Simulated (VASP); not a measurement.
Wanted: the native input for a VASP 6.6.1 run.

| Quantity | Value |
| --- | --- |
| Task | relaxation of cell and atoms |
| Functional | PBE |
| Potentials or basis | VASP PAW PBE potentials, release 64 (Al, As) |
| Cutoff | 600 eV |
| k mesh | 4 × 4 × 4 |
| Occupations | gaussian, width 0.1 eV |
| Spin | no spin polarisation |
| Dipole correction | no |
| Further INCAR settings | ALGO = Fast; EDIFF = 1e-06; IBRION = 2; EDIFFG = -0.04; NSW = 90; ISIF = 3 |

The structure of Al5As lies in POSCAR:

```
Al5As
1.0
    3.3324504100     -3.3731463000      0.0000000000
    3.3324504100      3.3731463000      0.0000000000
    0.0000000000      0.0000000000      5.2774352400
Al As
5 1
Direct
    0.0000000000      0.0000000000      0.0000000000
    0.3233465300      0.6766534700      0.2384991700
    0.6766534700      0.3233465300      0.2384991700
    0.3233465300      0.6766534700      0.7615008300
    0.6766534700      0.3233465300      0.7615008300
    0.0000000000      0.0000000000      0.5000000000
```

The input as run:

INCAR

```
  PREC = Accurate
  ENCUT = 600
  EDIFF = 1E-6
  ISMEAR = 0
  SIGMA = 0.1
  LREAL = F
  LASPH = T
  NELM = 60
  ALGO = Fast
  ISIF = 3
  LWAVE = F
  LCHARG = F
  GGA = PE
  IBRION = 2
  NSW = 90
  EDIFFG = -0.04
```

KPOINTS

```
Automatic mesh
0
Gamma
  4 4 4
```

Potentials or basis: VASP PAW PBE potentials, release 64 (Al, As).

Command:

```bash
$ cat potpaw_PBE.64/Al/POTCAR potpaw_PBE.64/As/POTCAR > POTCAR
$ mpirun -np 1 vasp_std > vasp.out
```

Results of the run:

The relaxed volume is 18.16 Å³/atom, the relaxed cell is a = 4.768 Å, b = 4.768 Å, c = 5.378 Å, α = 90.00°, β = 90.00°, γ = 116.92° and the space group after relaxing (to 0.05 Å) is Cmmm (No. 65). The energy gained by relaxing is 339.9 meV/atom and the ionic steps are 16. The pressure after relaxing is 0.0 GPa and the largest force after relaxing is 0.028 eV/Å.

Wall time 3.2 min on 1 thread of Intel(R) Xeon(R) 6975P-C (Granite Rapids) (shared host), peak memory 0.28 GiB.

A second look at the settings:

The output of the VASP run above holds a warning:

```
Your highest band is occupied at some k-points! Unless you are
performing a calculation for an insulator or semiconductor, without
unoccupied bands, you have included TOO FEW BANDS!! Please increase
the parameter NBANDS in file INCAR to ensure that the highest band
is unoccupied at all k-points. It is always recommended to include
a few unoccupied bands to accelerate the convergence of
molecular-dynamics runs (even for insulators or semiconductors),
since the presence of unoccupied bands improves wavefunction
prediction and helps to suppress 'band-crossings'.
```

With 14 bands the highest one wasn't always empty. A run without an empty band can't tell whether further states should be occupied, and if they should, its results are off.

The run was repeated with this line in the INCAR, and nothing else changed:

```
NBANDS = 20
```

The warning no longer appears.

|  | first run | second run |
| --- | --- | --- |
| relaxed volume per atom (Å³) | 18.16 | 18.16 |
| relaxed length of the first cell vector (Å) | 4.768 | 4.768 |
| relaxed length of the third cell vector (Å) | 5.378 | 5.376 |

Here the values hardly move, which could only be known by checking.

Both runs used VASP 6.6.1, the later one in a build with local bug fixes. The second took 291 s on one core of an Intel Xeon 6975P-C, on a shared host.
